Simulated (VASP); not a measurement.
# Sb5Se (P4/mmm) in VASP: a series of runs

Sb5Se is run at these levels: PBE; tasks: single point, relaxation of cell and atoms.

Program: VASP 6.6.1. These are calculated values, not measurements. Logs are shortened: lines on timing, memory, paths and dates and some standing lists are left out, and cuts for length are marked.

## Step 1: The cell of the first run

Symmetry: P4/mmm, No. 123, tetragonal system. Conventional cell: a = 3.495 Å, b = 3.495 Å, c = 12.981 Å, α = 90.00°, β = 90.00°, γ = 90.00°. Within 4.6 Å of Sb (site symmetry 4mm) lie 13 Sb at 3.37 to 4.57 Å and 1 Se at 4.20 Å. Within 4.1 Å of Sb (site symmetry 4mm) lie 4 Se at 3.11 Å and 9 Sb at 3.39 to 3.77 Å. Within 4.4 Å of Sb (site symmetry 4/mmm) lie 12 Sb at 3.37 to 3.50 Å. Within 4.3 Å of Se (site symmetry 4/mmm) lie 10 Sb at 3.11 to 4.20 Å and 4 Se at 3.50 Å.

The cell was generated, and may not be a known phase.

## Step 2: Single point, PBE

Contents of INCAR:

```
PREC = Accurate ; ENCUT = 520
EDIFF = 1E-6 ; ISMEAR = 0
SIGMA = 0.1 ; LREAL = False
LASPH = True ; NELM = 80
ALGO = Normal ; ISIF = 2
LWAVE = False ; LCHARG = False
GGA = PE ; NBANDS = 24
```

Contents of KPOINTS:

```
Automatic mesh
0
Gamma
  6 6 1
```

Contents of POSCAR:

```
Sb5Se
1.0
    3.4951918490      0.0000000000      0.0000000000
    0.0000000000      3.4951918490      0.0000000000
    0.0000000000      0.0000000000     12.9810067285
Sb Se
5 1
Direct
    0.5000000000      0.5000000000      0.3238017992
    0.5000000000      0.5000000000      0.6761982008
    0.0000000000      0.0000000000      0.1453041081
    0.0000000000      0.0000000000      0.8546958919
    0.0000000000      0.0000000000      0.5000000000
    0.5000000000      0.5000000000      0.0000000000
```

Potentials or basis: VASP PAW PBE potentials, release 64 (Sb, Se).

Launch:

```bash
> cat potpaw_PBE.64/Sb/POTCAR potpaw_PBE.64/Se/POTCAR > POTCAR
> mpirun -np 1 vasp_std > vasp.out
```

OUTCAR:

```text
PREC = Accurate
   ENCUT = 520
   EDIFF = 1E-6
   ISMEAR = 0
   LREAL = False
   LASPH = True
   NELM = 80
   ISIF = 2
   GGA = PE

 ion  position               nearest neighbor table
   1  0.500  0.500  0.324-   5 3.37   5 3.37   5 3.37   5 3.37   3 3.39   3 3.39   3 3.39   3 3.39

   2  0.500  0.500  0.676-   5 3.37   5 3.37   5 3.37   5 3.37   4 3.39   4 3.39   4 3.39   4 3.39

   3  0.000  0.000  0.145-   6 3.11   6 3.11   6 3.11   6 3.11   1 3.39   1 3.39   1 3.39   1 3.39
                             4 3.77
   4  0.000  0.000  0.855-   6 3.11   6 3.11   6 3.11   6 3.11   2 3.39   2 3.39   2 3.39   2 3.39
                             3 3.77
   5  0.000  0.000  0.500-   1 3.37   2 3.37   1 3.37   2 3.37   1 3.37   2 3.37   1 3.37   2 3.37

   6  0.500  0.500  0.000-   3 3.11   4 3.11   3 3.11   4 3.11   3 3.11   4 3.11   3 3.11   4 3.11

  LATTYP: Found a simple tetragonal cell.
 ALAT       =     3.4951918490
 C/A-ratio  =     3.7139611470

  Lattice vectors:

 A1 = (   3.4951918490,   0.0000000000,   0.0000000000)
 A2 = (   0.0000000000,   3.4951918490,   0.0000000000)
 A3 = (   0.0000000000,   0.0000000000,  12.9810067285)

Analysis of symmetry for initial positions (statically):
=====================================================================
 Subroutine PRICEL returns:
 Original cell was already a primitive cell.

 Routine SETGRP: Setting up the symmetry group for a
 simple tetragonal supercell.

 Subroutine GETGRP returns: Found 16 space group operations
 (whereof 16 operations were pure point group operations)
 out of a pool of 16 trial point group operations.

The static configuration has the point symmetry D_4h.

Analysis of symmetry for dynamics (positions and initial velocities):
=====================================================================
 Subroutine PRICEL returns:
 Original cell was already a primitive cell.

 Routine SETGRP: Setting up the symmetry group for a
 simple tetragonal supercell.

 Subroutine GETGRP returns: Found 16 space group operations
 (whereof 16 operations were pure point group operations)
 out of a pool of 16 trial point group operations.

The dynamic configuration has the point symmetry D_4h.

 Subroutine INISYM returns: Found 16 space group operations
 (whereof 16 operations are pure point group operations),
 and found     1 'primitive' translations

----------------------------------------------------------------------------------------

                                     Primitive cell

  volume of cell :     158.5807

  direct lattice vectors                    reciprocal lattice vectors
     3.495191849  0.000000000  0.000000000     0.286107328  0.000000000  0.000000000
     0.000000000  3.495191849  0.000000000     0.000000000  0.286107328  0.000000000
     0.000000000  0.000000000 12.981006729     0.000000000  0.000000000  0.077035628

  length of vectors
     3.495191849  3.495191849 12.981006729     0.286107328  0.286107328  0.077035628

  position of ions in fractional coordinates (direct lattice)
     0.500000000  0.500000000  0.323801799
     0.500000000  0.500000000  0.676198201
     0.000000000  0.000000000  0.145304108
     0.000000000  0.000000000  0.854695892
     0.000000000  0.000000000  0.500000000
     0.500000000  0.500000000  0.000000000

  ion indices of the primitive-cell ions
   primitive index   ion index
                 1           1
                 2           2
                 3           3
                 4           4
                 5           5
                 6           6

----------------------------------------------------------------------------------------

 KPOINTS: Automatic mesh

Automatic generation of k-mesh.
 Grid dimensions read from file:
 generate k-points for:    6    6    1

 Generating k-lattice:

  Cartesian coordinates                     Fractional coordinates (reciprocal lattice)
     0.047684555  0.000000000  0.000000000     0.166666667  0.000000000  0.000000000
     0.000000000  0.047684555  0.000000000     0.000000000  0.166666667  0.000000000
     0.000000000  0.000000000  0.077035628     0.000000000  0.000000000  1.000000000

  Length of vectors
     0.047684555  0.047684555  0.077035628

  Shift w.r.t. Gamma in fractional coordinates (k-lattice)
     0.000000000  0.000000000  0.000000000

 Subroutine IBZKPT returns following result:
 ===========================================

 Found     10 irreducible k-points:

 Following reciprocal coordinates:
            Coordinates               Weight
  0.000000  0.000000  0.000000      1.000000
  0.166667  0.000000  0.000000      4.000000
  0.333333  0.000000  0.000000      4.000000
  0.500000  0.000000  0.000000      2.000000
  0.166667  0.166667  0.000000      4.000000
  0.333333  0.166667  0.000000      8.000000
  0.500000  0.166667  0.000000      4.000000
  0.333333  0.333333  0.000000      4.000000
  0.500000  0.333333  0.000000      4.000000
  0.500000  0.500000  0.000000      1.000000
[... 34 lines left out ...]
   EFERMI_NEDOS =   21; number of points for ismear=-14 and -15
   IALGO  =     38    algorithm
   IMIX   =      4    mixing-type and parameters
     AMIX     =   0.40;   BMIX     =  1.00
     AMIX_MAG =   1.60;   BMIX_MAG =  1.00
  volume/ion in A,a.u.               =      26.43       178.36
  Fermi-wavevector in a.u.,A,eV,Ry     =   0.950120  1.795467 12.282368  0.902729
  Thomas-Fermi vector in A             =   2.078467
   LORBIT       =      0    0 simple, 1 ext, 2 COOP (PROOUT), +10 PAW based schemes
   GGA     = PE    functional components
   LHFCALC =     F    Hartree Fock is set to
   AEXX    =    0.0000 exact exchange contribution
   IVDW    =     0    specifies the selected vdW correction
   LEPSILON=     F    determine dielectric tensor
   LRPA    =     F    only Hartree local field effects (RPA)
 non-spin polarized calculation
 Gauss-broadening in eV      SIGMA  =   0.10
  energy-cutoff  :      520.00
  volume of cell :      158.58
 maximum number of plane-waves:      4313
 NGX is ok and might be reduce to    28
   NGX = 13   NGY = 13   NGZ = 49

 number of electron      30.9999999 magnetization

 Free energy of the ion-electron system (eV)
  ---------------------------------------------------
  ext. energy  EPLUGINS =         0.00000000
  ---------------------------------------------------
  free energy    TOTEN  =       -22.72340780 eV

  energy without entropy =      -22.70523690  energy(sigma->0) =      -22.71432235

 E-fermi :   8.0109     XC(G=0): -10.1698

 val. band max:        7.9959280712   @ k =   0.1667   0.0000   0.0000
 cond. band min:       8.0322905520   @ k =   0.0000   0.0000   0.0000
 fundamental gap:      0.0363624808
 Fermi energy:         8.0109331756

 k-point     1 :       0.0000    0.0000    0.0000
  band No.  band energies     occupation
      1      -6.6209      2.00000
      2      -4.4214      2.00000
      3      -4.0156      2.00000
      4      -2.1581      2.00000
      5      -1.7488      2.00000
      6       0.5801      2.00000
[... 16 lines left out ...]
     23      11.9054      0.00000
     24      12.6527      0.00000

 k-point     2 :       0.1667    0.0000    0.0000
  band No.  band energies     occupation
      1      -6.3712      2.00000
      2      -4.1001      2.00000
      3      -3.6894      2.00000
      4      -1.9706      2.00000
      5      -1.4858      2.00000
      6       0.3681      2.00000
[... 16 lines left out ...]
     23      11.8415      0.00000
     24      12.0639      0.00000

 k-point     3 :       0.3333    0.0000    0.0000
  band No.  band energies     occupation
      1      -5.7306      2.00000
      2      -3.1758      2.00000
      3      -2.7448      2.00000
      4      -1.7626      2.00000
      5      -0.9401      2.00000
      6      -0.4551      2.00000
[... 16 lines left out ...]
     23      11.7167      0.00000
     24      11.7289      0.00000
[... 136 lines left out ...]
 k-point     9 :       0.5000    0.3333    0.0000
  band No.  band energies     occupation
      1      -4.7192      2.00000
      2      -1.0671      2.00000
      3      -0.6051      2.00000
      4      -0.4677      2.00000
      5      -0.3805      2.00000
      6      -0.3517      2.00000
[... 16 lines left out ...]
     23       8.6835      0.00000
     24       8.8847      0.00000

 k-point    10 :       0.5000    0.5000    0.0000
  band No.  band energies     occupation
      1      -4.4945      2.00000
      2      -0.2798      2.00000
      3       0.0753      2.00000
      4       0.1510      2.00000
      5       0.2090      2.00000
      6       0.2461      2.00000
[... 16 lines left out ...]
     23       9.1926      0.00000
     24       9.1926      0.00000

------------------------ aborting loop because EDIFF is reached ----------------------------------------

  FORCE on cell =-STRESS in cart. coord.  units (eV):
  Direction    XX          YY          ZZ          XY          YZ          ZX
  --------------------------------------------------------------------------------------
  -------------------------------------------------------------------------------------
  Total       -0.1162835     -0.1162835     -0.1759899      0.0000000     -0.0000000     -0.0000000
  in kB       -1.1748385     -1.1748385     -1.7780660      0.0000000     -0.0000000     -0.0000000
  external PRESSURE =      -1.3759144 kB  Pullay stress =       0.0000000 kB

 VOLUME and BASIS-vectors are now :
 -----------------------------------------------------------------------------
  energy-cutoff  :      520.00
  volume of cell :      158.58
      direct lattice vectors                 reciprocal lattice vectors
     3.495191849  0.000000000  0.000000000     0.286107328  0.000000000  0.000000000
     0.000000000  3.495191849  0.000000000     0.000000000  0.286107328  0.000000000
     0.000000000  0.000000000 12.981006729     0.000000000  0.000000000  0.077035628

 POSITION                                       TOTAL-FORCE (eV/Angst)
 -----------------------------------------------------------------------------------
      1.74760      1.74760      4.20327         0.000000     -0.000000      0.002801
      1.74760      1.74760      8.77773        -0.000000      0.000000     -0.002801
      0.00000      0.00000      1.88619         0.000000      0.000000      0.007726
      0.00000      0.00000     11.09481         0.000000      0.000000     -0.007726
      0.00000      0.00000      6.49050         0.000000      0.000000      0.000000
      1.74760      1.74760      0.00000         0.000000      0.000000      0.000000
 -----------------------------------------------------------------------------------
    total drift:                               -0.000000      0.000000     -0.000000

  FREE ENERGIE OF THE ION-ELECTRON SYSTEM (eV)
  ---------------------------------------------------
  free  energy   TOTEN  =       -22.7234077951 eV

  energy  without entropy=      -22.7052368999  energy(sigma->0) =      -22.71432235
```

It took 20 s on 1 thread of Intel Xeon 6975P-C (Granite Rapids), shared host; peak memory 0.27 GiB.

Results:

- Free energy: -22.7234 eV
- Pressure: -0.1 GPa
- Largest force: 0.008 eV/Å
- Band gap on the k mesh: zero (an odd number of electrons rules out a gap without spin polarisation)

Forces in eV/Å, atoms in the order of the input:
```
Sb   0.000  0.000  0.003
Sb   0.000  0.000 -0.003
Sb   0.000  0.000  0.008
Sb   0.000  0.000 -0.008
Sb   0.000  0.000  0.000
Se   0.000  0.000  0.000
```

Levels at points of the mesh, in eV from the Fermi level:
```tsv
k point	band 12	band 13	band 14	band 15	band 16	band 17	band 18	band 19
(0.00, 0.00, 0.00)	0.02	0.02	0.45	0.45	1.91	1.96	2.42	2.42
(0.50, 0.00, 0.00)	-1.87	-1.46	-0.79	-0.70	2.12	2.34	2.52	2.61
(0.50, 0.50, 0.00)	-4.19	-2.88	-1.78	-1.74	-1.74	-1.70	-1.70	-1.44
```

Caveat: the k points lie up to 0.48 Å⁻¹ apart, too coarse for converged energies and pressures of a metal; spin-orbit coupling is left out, which moves the levels of the heavy elements; an odd number of electrons without spin polarisation forces a metal; a magnetic or distorted state may lie lower.

## Step 3: Single point, PBE

This run uses another cell than the first one, of 26.22 Å³/atom.

Contents of INCAR:

```
SYSTEM = Sb5Se
ALGO = Normal
EDIFF = 1E-6
ENCUT = 520
GGA = PE
ISIF = 2
ISMEAR = 0
LASPH = .True.
LCHARG = .False.
LREAL = .False.
LWAVE = .False.
NBANDS = 24
NELM = 80
PREC = Accurate
SIGMA = 0.1
```

Contents of KPOINTS:

```
k-points
0
Gamma
  6 6 2
  0 0 0
```

Contents of POSCAR:

```
Sb5Se
1.0
    3.6778318589      0.0000000000      0.0000000000
    0.0000000000      3.6778318589      0.0000000000
    0.0000000000      0.0000000000     11.6319851227
Sb Se
5 1
Direct
    0.5000000000      0.5000000000      0.3301902495
    0.5000000000      0.5000000000      0.6698097505
    0.0000000000      0.0000000000      0.1510133050
    0.0000000000      0.0000000000      0.8489866950
    0.0000000000      0.0000000000      0.5000000000
    0.5000000000      0.5000000000      0.0000000000
```

Potentials or basis: VASP PAW PBE potentials, release 64 (Sb, Se).

Launch:

```bash
> cat potpaw_PBE.64/Sb/POTCAR potpaw_PBE.64/Se/POTCAR > POTCAR
> mpirun -np 1 vasp_std > vasp.out
```

It took 30 s on 1 thread of Intel Xeon 6975P-C (Granite Rapids), shared host; peak memory 0.27 GiB.

Results (log left out):

```yaml
Free_energy: -22.9247 eV
Pressure: -0.2 GPa
Largest_force: 0.026 eV/Å
Band_gap_on_the_k_mesh: zero (an odd number of electrons rules out a gap without spin polarisation)
```

Forces in eV/Å, atoms in the order of the input:
```
Sb   0.000  0.000  0.021
Sb   0.000  0.000 -0.021
Sb   0.000  0.000  0.026
Sb   0.000  0.000 -0.026
Sb   0.000  0.000  0.000
Se   0.000  0.000  0.000
```

Levels at points of the mesh, in eV from the Fermi level:
| k point | band 13 | band 14 | band 15 | band 16 | band 17 | band 18 |
| --- | --- | --- | --- | --- | --- | --- |
| (0.00, 0.00, 0.00) | -0.87 | -0.16 | -0.16 | 1.77 | 1.78 | 2.26 |
| (0.50, 0.00, 0.00) | -0.62 | -0.35 | 0.53 | 1.25 | 1.57 | 1.78 |
| (0.50, 0.50, 0.00) | -2.73 | -1.85 | -1.69 | -1.50 | -0.97 | -0.97 |
| (0.00, 0.00, 0.50) | -0.06 | -0.01 | 0.55 | 0.55 | 1.09 | 1.09 |
| (0.50, 0.00, 0.50) | -1.04 | 1.34 | 1.41 | 1.42 | 1.53 | 1.54 |
| (0.50, 0.50, 0.50) | -3.00 | -2.71 | -2.71 | -2.47 | -0.86 | -0.14 |

Caveat: spin-orbit coupling is left out, which moves the levels of the heavy elements; an odd number of electrons without spin polarisation forces a metal; a magnetic or distorted state may lie lower.

## Step 4: Relaxation of cell and atoms, PBE

This run uses another cell than the first one, of 31.61 Å³/atom.

Contents of INCAR:

```
ALGO = Normal
EDIFF = 1E-6
EDIFFG = -0.04
ENCUT = 600
GGA = PE
IBRION = 2
ISIF = 3
ISMEAR = 0
LASPH = T
LCHARG = F
LREAL = F
LWAVE = F
NELM = 100
NSW = 90
PREC = Accurate
SIGMA = 0.1
```

Contents of KPOINTS:

```
k-points
0
Gamma
  6 6 1
```

Contents of POSCAR:

```
Sb5Se
1.0
    3.5507875300      0.0000000000      0.0000000000
    0.0000000000      3.5507875300      0.0000000000
    0.0000000000      0.0000000000     15.0410216500
Sb Se
5 1
Direct
    0.5000000000      0.5000000000      0.3344822800
    0.5000000000      0.5000000000      0.6655177200
    0.0000000000      0.0000000000      0.1759868000
    0.0000000000      0.0000000000      0.8240132000
    0.0000000000      0.0000000000      0.5000000000
    0.5000000000      0.5000000000      0.0000000000
```

Launch:

```bash
> cat potpaw_PBE.64/Sb/POTCAR potpaw_PBE.64/Se/POTCAR > POTCAR
> mpirun -np 1 vasp_std > vasp.out
```

It took 9.2 min on 1 thread of Intel Xeon 6975P-C (Granite Rapids), shared host; peak memory 0.34 GiB.

It converged, with:

* Free energy: -22.6785 eV
* Relaxed volume: 26.65 Å³/atom
* Relaxed cell: a = 3.634 Å, b = 3.634 Å, c = 12.105 Å, α = 90.00°, β = 90.00°, γ = 90.00°
* Space group after relaxing (to 0.1 Å): P4/mmm (No. 123)
* Energy gained by relaxing: 207.4 meV/atom
* Ionic steps: 42
* Pressure after relaxing: 0.0 GPa
* Largest force after relaxing: 0.012 eV/Å

Forces on the atoms (eV/Å):
```
Sb   0.000  0.000 -0.001
Sb   0.000  0.000  0.001
Sb   0.000  0.000 -0.012
Sb   0.000  0.000  0.012
Sb   0.000  0.000  0.000
Se   0.000  0.000  0.000
```

Stress tensor (GPa, compression positive):
```
 0.03  0.00  0.00
 0.00  0.03  0.00
 0.00  0.00 -0.07
```

The path:
| step | energy change (eV) | largest force (eV/Å) | pressure (GPa) | volume (Å³) |
| --- | --- | --- | --- | --- |
| 1 | 0.0000 | 0.1275 | -6.61 | 189.64 |
| 3 | -0.6727 | 0.5551 | 0.05 | 161.60 |
| 5 | -0.7541 | 0.2984 | 0.35 | 159.65 |
| 7 | -0.7899 | 0.2285 | 1.17 | 157.18 |
| 9 | -0.8955 | 0.1726 | -0.27 | 161.09 |
| 11 | -0.9083 | 0.3545 | -0.89 | 164.40 |
| 13 | -0.9685 | 0.3677 | 1.22 | 158.81 |
| 15 | -1.0324 | 0.7377 | -0.19 | 161.75 |
| 17 | -1.0809 | 0.4174 | -0.55 | 161.98 |
| 19 | -1.1151 | 0.2408 | 0.96 | 157.43 |
| 21 | -1.1727 | 0.1395 | 0.44 | 158.43 |
| 23 | -1.1747 | 0.1416 | -0.12 | 159.92 |
| 25 | -1.1830 | 0.1552 | 0.03 | 159.50 |
| 27 | -1.2129 | 0.1015 | 0.88 | 157.61 |
| 29 | -1.2143 | 0.0515 | 0.71 | 157.94 |
| 31 | -1.2188 | 0.1208 | 0.66 | 158.16 |
| 33 | -1.2193 | 0.1619 | 0.65 | 158.26 |
| 35 | -1.2255 | 0.1271 | 0.31 | 159.08 |
| 37 | -1.2275 | 0.0545 | -1.09 | 162.78 |
| 39 | -1.2349 | 0.0410 | -0.41 | 160.92 |
| 41 | -1.2397 | 0.0354 | 0.29 | 159.11 |
| 42 | -1.2446 | 0.0123 | 0.00 | 159.88 |

Final structure:
```yaml
crystal:
  lattice:
    - [3.63428, 0.00000, 0.00000]
    - [0.00000, 3.63428, 0.00000]
    - [0.00000, 0.00000, 12.10474]
  atoms:
    - { symbol: Sb, position: [0.50000, 0.50000, 0.33650] }
    - { symbol: Sb, position: [0.50000, 0.50000, 0.66350] }
    - { symbol: Sb, position: [0.00000, 0.00000, 0.14141] }
    - { symbol: Sb, position: [0.00000, 0.00000, 0.85859] }
    - { symbol: Sb, position: [0.00000, 0.00000, 0.50000] }
    - { symbol: Se, position: [0.50000, 0.50000, 0.00000] }
```

Levels at points of the mesh, in eV from the Fermi level:
| k point | band 12 | band 13 | band 14 | band 15 | band 16 | band 17 | band 18 | band 19 |
| --- | --- | --- | --- | --- | --- | --- | --- | --- |
| (0.00, 0.00, 0.00) | -0.85 | -0.85 | 0.26 | 0.26 | 1.30 | 1.82 | 2.35 | 2.35 |
| (0.50, 0.00, 0.00) | -1.23 | -1.04 | -0.67 | 0.14 | 1.34 | 1.74 | 1.76 | 2.13 |
| (0.50, 0.50, 0.00) | -3.80 | -2.85 | -1.95 | -1.65 | -1.52 | -1.47 | -1.47 | -0.87 |

Caveat: the k points lie up to 0.52 Å⁻¹ apart in the final cell; the volume moved by over 15 % at a fixed basis, so the end points are rough; the highest band isn't always empty, so the run may have too few bands; spin-orbit coupling is left out, which moves the levels of the heavy elements.

## Step 5: Summary

| task | cell | k mesh | cutoff (eV) | gap on the mesh (eV) | pressure (GPa) | largest force (eV/Å) |
| --- | --- | --- | --- | --- | --- | --- |
| single point | a = 3.495, b = 3.495, c = 12.981 Å, 6 atoms, atomic positions A | 6 × 6 × 1 | 520 | none | -0.1 | 0.01 |
| single point | a = 3.678, b = 3.678, c = 11.632 Å, 6 atoms, atomic positions B | 6 × 6 × 2 | 520 | none | -0.2 | 0.03 |
| relaxation of cell and atoms | relaxed from a = 3.551, b = 3.551, c = 15.041 Å, 6 atoms, atomic positions C | 6 × 6 × 1 | 600 | - | 0.0 | 0.01 |

Alike in all rows: level PBE; potentials or basis VASP PAW PBE potentials, release 64 (Sb, Se); no spin polarisation; smearing gaussian 0.1 eV.

Caveats: some runs use coarse meshes; spin-orbit coupling is left out, which moves the levels of the heavy elements; an odd number of electrons without spin polarisation forces a metal (at least some runs); a magnetic or distorted state may lie lower (at least some runs); the volume moved by over 15 % at a fixed basis, so the end points are rough (at least some runs); the highest band isn't always empty, so the run may have too few bands (at least some runs).

Total energies depend on the potentials used, so only differences within one code and one set of settings carry meaning.

The gap in the log of VASP goes by the Fermi energy; the results here count the filled bands.

A closer look at the VASP input:

There is a warning in the output of one of the VASP runs behind these results (Sb5Se, PBE, 6×6×1 mesh):

```
Your highest band is occupied at some k-points! Unless you are
performing a calculation for an insulator or semiconductor, without
unoccupied bands, you have included TOO FEW BANDS!! Please increase
the parameter NBANDS in file INCAR to ensure that the highest band
is unoccupied at all k-points. It is always recommended to include
a few unoccupied bands to accelerate the convergence of
molecular-dynamics runs (even for insulators or semiconductors),
since the presence of unoccupied bands improves wavefunction
prediction and helps to suppress 'band-crossings'.
```

With 19 bands the highest one wasn't always empty. A run without an empty band can't tell whether further states should be occupied, and if they should, its results are off.

The run was repeated with this line in the INCAR, and nothing else changed:

```
NBANDS = 27
```

The warning no longer appears.

|  | first run | second run |
| --- | --- | --- |
| energy per atom, σ → 0 (eV) | -3.7791 | -3.7862 |
| relaxed volume per atom (Å³) | 26.65 | 26.33 |
| relaxed length of the first cell vector (Å) | 3.634 | 3.501 |
| relaxed length of the third cell vector (Å) | 12.105 | 12.890 |

The two relaxations end in noticeably different cells, so the difference may come largely from reaching another minimum, and not from the setting alone. The second run's values belong to that other cell.

Both runs used VASP 6.6.1, the later one in a build with local bug fixes that don't change this comparison. The second took 9.9 min on one core of an Intel Xeon 6975P-C, on a shared host.
